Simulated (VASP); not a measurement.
The system is Ga3BiO4.

```
Ga Bi O
1.0
    -2.17479    2.07419    6.36297
     2.17284   -2.23817    6.41801
     2.18864    2.25202   -6.41868
Ga Bi O
3 1 4
Direct
  0.23340 0.74869 0.48448
  0.73101 0.23768 0.47869
  0.99915 0.99801 0.00143
  0.50236 0.48831 0.99611
  0.08984 0.08312 0.50016
  0.42899 0.90315 0.99861
  0.58557 0.57810 0.49787
  0.89357 0.39769 0.98023
```

The cell was built by a generator and needn't be a form met in nature.

- Program: VASP 6.6.1
- Task: relaxation of cell and atoms
- Functional: PBE
- Potentials or basis: VASP PAW PBE potentials, release 64 (Ga_d, Bi_d, O)
- Cutoff: 520 eV
- k mesh: 5 × 5 × 5
- Occupations: gaussian, width 0.15 eV
- Spin: no spin polarisation

At the start: pressure -0.4 GPa; volume 15.07 Å³/atom.

Problem. Where does the relaxation end?

Solution. Over 27 steps the energy falls by 25.2 meV/atom and the volume is 15.08 Å³/atom (+0.1 %); space group Cm (No. 8, to 0.05 Å).

Step by step:
| step | energy change (eV) | largest force (eV/Å) | pressure (GPa) | volume (Å³) |
| --- | --- | --- | --- | --- |
| 1 | 0.0000 | 1.7826 | -0.44 | 120.56 |
| 2 | -0.1060 | 1.1589 | 0.44 | 119.83 |
| 3 | -0.1441 | 0.7099 | -0.23 | 120.10 |
| 4 | -0.1779 | 0.2785 | 0.57 | 119.68 |
| 5 | -0.1792 | 0.3556 | 0.79 | 119.58 |
| 6 | -0.1936 | 0.1774 | -0.11 | 120.65 |
| 7 | -0.1939 | 0.1856 | -0.24 | 120.81 |
| 8 | -0.1972 | 0.1172 | -0.16 | 120.68 |
| 9 | -0.1973 | 0.1258 | -0.12 | 120.66 |
| 10 | -0.1988 | 0.0580 | 0.04 | 120.41 |
| 11 | -0.1989 | 0.0579 | 0.13 | 120.37 |
| 12 | -0.1989 | 0.0570 | 0.24 | 120.34 |
| 13 | -0.1994 | 0.0533 | -0.12 | 120.59 |
| 14 | -0.1994 | 0.0523 | 0.02 | 120.57 |
| 15 | -0.1994 | 0.0532 | -0.21 | 120.59 |
| 16 | -0.1994 | 0.0511 | -0.14 | 120.58 |
| 17 | -0.2001 | 0.0463 | -0.08 | 120.55 |
| 18 | -0.2002 | 0.0527 | -0.03 | 120.53 |
| 19 | -0.2002 | 0.0796 | 0.01 | 120.51 |
| 20 | -0.2003 | 0.0552 | -0.02 | 120.53 |
| 21 | -0.2003 | 0.0632 | -0.04 | 120.52 |
| 22 | -0.2003 | 0.0610 | -0.04 | 120.52 |
| 23 | -0.2003 | 0.0602 | -0.02 | 120.52 |
| 24 | -0.2009 | 0.0332 | 0.06 | 120.47 |
| 25 | -0.2009 | 0.0340 | 0.11 | 120.46 |
| 26 | -0.2009 | 0.0417 | 0.13 | 120.44 |
| 27 | -0.2015 | 0.0292 | 0.04 | 120.63 |

Final structure:
```yaml
crystal:
  lattice:
    - [-2.15096, 2.13481, 6.38400]
    - [2.20315, -2.19352, 6.42197]
    - [2.15033, 2.19291, -6.40416]
  atoms:
    - { symbol: Ga, position: [0.24529, 0.74304, 0.49289] }
    - { symbol: Ga, position: [0.74437, 0.24246, 0.49170] }
    - { symbol: Ga, position: [0.99766, 0.98710, 0.99144] }
    - { symbol: Bi, position: [0.49870, 0.48796, 0.99102] }
    - { symbol: O, position: [0.08755, 0.08199, 0.50526] }
    - { symbol: O, position: [0.41347, 0.90449, 0.99211] }
    - { symbol: O, position: [0.57570, 0.56953, 0.48078] }
    - { symbol: O, position: [0.90114, 0.41818, 0.99239] }
```

Caveat: the k mesh is coarse (spacing up to 0.41 Å⁻¹), so the values aren't converged.

Cost: the PBE cell relaxation behind this (8 atoms in its input) took 26 min of wall time on 4 MPI ranks of Intel Xeon Platinum 8488C (Sapphire Rapids). Command: `mpirun -np 4 vasp_std > vasp.out`. The host was shared with other jobs.

A second look at the settings:

There is a warning in the output of the VASP run above:

```
You have a (more or less) 'small supercell' and for smaller cells
it is recommended to use the reciprocal-space projection scheme!
The real-space optimization is not efficient for small cells and it
is also less accurate ...
Therefore, set LREAL=.FALSE. in the INCAR file.
```

LREAL = Auto evaluates the projectors on a real-space grid. That approximation is meant to save time in large cells, and LREAL = .FALSE. avoids its error.

The run was repeated with this line in the INCAR, all else as before:

```
LREAL = .FALSE.
```

The warning no longer appears.

|  | first run | second run |
| --- | --- | --- |
| relaxed volume per atom (Å³) | 15.08 | 15.05 |

Here the values hardly move, which could only be known by checking.

Both runs used VASP 6.6.1, the later one in a build with local bug fixes. The second took 29 min on one core of an Intel Xeon 6975P-C, on a shared host.
